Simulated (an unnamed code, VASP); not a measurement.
# Cross-check of SiGe between VASP and the unnamed code

Aim: how closely do two programs agree when they are given the same cell, functional and k mesh? The cell is taken from a series of runs on this material, whose earlier steps may have relaxed, scaled, displaced or heated it; both programs get it as it stands.

Main program and level: unnamed code; plane waves, with VASP 6.6.1 beside it; PBE.

## Step 1: Set-up

The cell holds 2 atoms: 1 Si and 1 Ge. Cell: a = 3.941 Å, b = 3.912 Å, c = 24.900 Å, α = 90.0°, β = 90.0°, γ = 120.2°. Vacuum lies along c.

## Step 2: unnamed code: zone-centre phonons, PBE

The unnamed code runs on its PAW soft_1 files.

Second derivatives magnify differences that forces hide, and they need a tight electronic threshold.

Input file input.yaml:

```yaml
crystal:
  lattice:
    - [3.9412624906, 0.0, 0.0]
    - [-1.9706312453, 3.3791011055, 0.0]
    - [0.0, 0.0, 24.9]
  atoms:
    - { symbol: Si, position: [0.3328530188, 0.6657060375, 0.4134214776] }
    - { symbol: Ge, position: [0.6671469812, 0.3342939625, 0.3897913738] }
  periodic: [true, true, false]
kpoints:
  mp_grid: { grid: [12, 12, 1] }
hamiltonian:
  xc: pbe
  pseudopotentials: { kind: paw, paw: { folder: soft_1 } }
scf:
  occupations: { method: methfessel_paxton, width: 0.2 }
output:
  eigenvalues: true
phonons:
  method: dfpt
```

Started as:

```sh
> dft run input.yaml --threads 4 --pin off --max-ram 16384MiB --backend cpu --events-out ev --progress --plain --runs-dir out
```

Numbers of over 12 decimals in the logs are rounded to 6 here.

What it wrote:

```text
zone centre: on kpoints.mp_grid the ground state, and the responses unless they are solved on pairs of k-points, stand on 43 of the mesh's 144 k-points, reduced under 2 symmetry operations, with k and −k counted as one. Each operation leaves every solved displacement unchanged or reverses it
Engine: dft, x86_64-unknown-linux-gnu
Pseudopotentials: kind: paw
Pseudopotential: Si, paw, valence charge 4, recommended cutoff 420 eV (normal), soft_1/Si.paw
Pseudopotential: Ge, paw, valence charge 14, recommended cutoff 420 eV (normal), soft_1/Ge.paw
Functional definition: PBE
  parameter kappa = 0.804
  parameter beta = 0.066725
  exchange = pbe_x(kappa = kappa, mu = beta*pi^2/3)
  correlation = pbe_c(beta = beta)
Crystal: 2 atoms, lattice volume = 331.616 Å³
Basis set: ecut = 420 eV, 6539 PW (Γ), exchange–correlation on 54×54×360 points (8 copies of the dense FFT grid, shifted against one another)
Bands: 13, of which v1, the nominal top of the filled ones, is band 9 counted from 1 (8 counted from 0)
Symmetry: 2 space group operations
k-points: 43 of 144 (time reversal used)
Non-local potential: Si, projectors of the file, l = 0: 2, l = 1: 2, l = 2: 1
Non-local potential: Ge, projectors of the file, l = 0: 2, l = 1: 2, l = 2: 3, l = 3: 1
PAW form: soft (Blöchl's): semilocal exchange-correlation on the pseudo side does not see the compensation charge
PAW one-centre angular grid: Si, 110 points (default); XC on 64 Gauss nodes
PAW one-centre angular grid: Ge, 590 points (default); XC on 64 Gauss nodes
Initial density: superposition of atomic densities (neutral atoms: chi_scale 0, normalization atom)
Initial wavefunctions: pseudopotential atomic-orbital guess
Functional: x = pbe(κ = 0.804, μ = 0.219515), c = pbe(β = 0.066725)
SCF iter   1: F=—  HF=-4929.825470 eV  |F-HF|=—  |Δ(HF+E_count)|=         —  Δρ=1.38e-2  dr2=7.09e-1  ethr=3.10e-3  ⟨swp⟩=9.5  Hψ=4985  notcnv=0
preconditioner: auto → LDOS  [metal: Δε(μ)=0.044 eV  Ē_g=8.857 eV  σ=0.200 eV  W_gap=0.18  n_scr=12 (ndim 8)  ℏωp=5.8 eV  f_vac=0.774  D(μ)=0.23/eV (n_scr^D=2)  β→1.0]
SCF iter   2: F=—  HF=-4929.663017 eV  |F-HF|=—  |Δ(HF+E_count)|=   1.62e-1  S|Δr|=    0.00e0  Δρ=3.86e-3  dr2=1.17e-1  ethr=3.10e-3  ⟨swp⟩=3.2  Hψ=1403  notcnv=0
SCF iter   3: F=—  HF=-4929.631052 eV  |F-HF|=—  |Δ(HF+E_count)|=   3.20e-2  S|Δr|=    0.00e0  Δρ=1.51e-3  dr2=3.62e-2  ethr=6.49e-4  ⟨swp⟩=2.7  Hψ=1264  notcnv=0
SCF iter   4: F=—  HF=-4929.625418 eV  |F-HF|=—  |Δ(HF+E_count)|=   5.63e-3  S|Δr|=    0.00e0  Δρ=3.89e-4  dr2=2.52e-3  ethr=2.01e-4  ⟨swp⟩=2.1  Hψ=893  notcnv=0
SCF iter   5: F=—  HF=-4929.624949 eV  |F-HF|=—  |Δ(HF+E_count)|=   4.68e-4  S|Δr|=    0.00e0  Δρ=1.00e-4  dr2=7.13e-5  ethr=1.40e-5  ⟨swp⟩=2.2  Hψ=727  notcnv=0
SCF iter   6: F=—  HF=-4929.624944 eV  |F-HF|=—  |Δ(HF+E_count)|=   4.92e-6  S|Δr|=    0.00e0  Δρ=2.37e-5  dr2=4.79e-6  ethr=3.96e-7  ⟨swp⟩=3.6  Hψ=1145  notcnv=0
SCF iter   7: F=—  HF=-4929.624944 eV  |F-HF|=—  |Δ(HF+E_count)|=   3.23e-8  S|Δr|=    0.00e0  Δρ=9.29e-6  dr2=2.83e-7  ethr=2.66e-8  ⟨swp⟩=2.5  Hψ=1058  notcnv=0
SCF iter   8: F=—  HF=-4929.624949 eV  |F-HF|=—  |Δ(HF+E_count)|=   4.70e-6  S|Δr|=    0.00e0  Δρ=1.67e-6  dr2=1.30e-8  ethr=1.57e-9  ⟨swp⟩=3.1  Hψ=1174  notcnv=0
SCF iter   9: F=—  HF=-4929.624949 eV  |F-HF|=—  |Δ(HF+E_count)|=   1.71e-8  S|Δr|=    0.00e0  Δρ=3.66e-7  dr2=4.68e-10  ethr=7.22e-11  ⟨swp⟩=3.4  Hψ=1153  notcnv=0
SCF iter  10: F=—  HF=-4929.624949 eV  |F-HF|=—  |Δ(HF+E_count)|=   4.05e-9  S|Δr|=    0.00e0  Δρ=7.36e-8  dr2=1.96e-11  ethr=2.60e-12  ⟨swp⟩=3.5  Hψ=1111  notcnv=0
SCF iter  11: F=-4929.624949 eV  HF=-4929.624949 eV  |F-HF|=1.82e-12  |Δ(HF+E_count)|=  4.97e-10  S|Δr|=    0.00e0  Δρ=1.10e-8  dr2=5.85e-13  ethr=1.00e-12  ⟨swp⟩=12.8  Hψ=4120  notcnv=0
SCF 1 converged in 11 iterations: F = -4929.624949 eV  dr2 = 5.85e-13
  greatest PAW one-centre occupation: 0.998 electrons in one spin orbital (limit 2), on the Ge atom at site 1 (counted from 0), in its partial waves of l = 2
DFPT response loops at Γ: preconditioner auto → none (partly filled bands, converged f_vac=0.790); β = 0.50; Broyden in place of MSR1
SCF converged after 11 iterations
Stability not checked: this state was not tested for a lower state beside it, because cold or Methfessel-Paxton smearing, or corrected tetrahedra, fill the levels in a way that the test cannot read (fill_not_monotonic; see scf.lower_state_search)
Free energy (F): -4929.624949 eV
Harris-Foulkes:  -4929.624949 eV  (|F-HF|=1.82e-12)
Internal energy: -4929.623527 eV  (E = F + TS)
E sigma→0 (E₀):  -4929.624594 eV
Entropy (-TS):   -0.001422 eV (-0.711 meV/atom)
Fermi energy:    -4.530035 eV
Step filling:    the computed levels leave a gap of 0.0272 eV = 0.1 smearing widths at the electron count; against every level under it full and every level over it empty, smearing changes F+E_penalty+E_count by -1.203 meV and its σ→0 estimate by -0.848 meV
--- Per-component energies (eV) ---
  E_band       = -364.559364
  E_kinetic    = 130.719156
  E_local      = -14650.574453  (includes V_loc(G=0)·N_el)
  E_nonlocal   = 239.684075
  E_hartree    = 7158.487536
  E_xc         = -126.505062
  E_vxc        = -110.511240  (∫ρ·V_xc dr)
  E_paw        = -2523.494967  (= ΣΔE_a)
  E_vpaw       = -290.852024  (= ΣTr[D̂ρ^β])
  E_aug_tail   = 0.000058  (compensation charges beyond the density's cutoff)
  E_ewald      = 4842.060131
  E_smearing   = -0.001422  (= −TS)
  E_closure    = -0.000000  (closes the sum)
  Σ components = -4929.624949   (vs F -4929.624949, Δ=0.00e0)
--- Band table (eV; the first three rows and the last of 43) ---
  k-point 0: bands = [... 5 lower, -15.8269, -7.8164, -5.3702, -5.2842, -3.2671, -2.1202, -1.0387, -0.9794]
  k-point 1: bands = [... 5 lower, -15.7469, -7.7955, -6.0321, -5.5312, -2.6565, -2.0676, -0.9815, -0.7307]
  k-point 2: bands = [... 5 lower, -15.5087, -8.0302, -6.9120, -5.8993, -2.4141, -1.9793, -0.3154, 0.0634]
  k-point 42: bands = [... 5 lower, -13.8712, -11.2163, -8.1267, -5.6401, -3.4330, 0.1002, 0.3498, 0.7191]
--- Phonons (Γ-DFPT): 6 representative perturbations + reference, on 43 of 144 k-points (Σ response iterations 21) ---
  k mesh reduced under 2 symmetry operations, with k and −k counted as one. Each operation leaves every solved displacement unchanged or reverses it
  ASR residual: 1.399e-5 → 0.000e0 eV/Å²; symmetrization residual: 2.482e-6 eV/Å²
  ASR residual per site (eV/Å²): 1.40e-5 1.36e-5
  Γ frequencies (cm⁻¹): 0.00 0.00 0.00 197.28 421.36 423.58
  non-analytic LO–TO correction: not included (Born effective charges unavailable; polar crystals: no LO–TO splitting at Γ)
```

The job ended after 18 s (4 threads of Intel Xeon 6975P-C (Granite Rapids), shared host; peak memory 1.1 GiB).

In the SCF lines HF is the Harris–Foulkes energy and dr2 the Hartree energy of the density residual, in eV; the loop may stop once dr2 is under the threshold and the program's other checks hold. Hψ counts applications of the Hamiltonian.

(Part 1 of 2 ends here.)

[Lines on the potential files, build, host, timing and source positions are cut from VASP's logs without a mark.]

[Logs are printed without paths, hosts, clocks, repeated set-up lines and the standing remarks that a program may print on its own settings, such as how far it seeks lower states.]

[Hosts, paths, dates, database ids (printed as entryN), source tags and the programs' standing remarks are cut or masked in the printed files.]

[VASP runs that did not converge can be left out without a line of their own.]
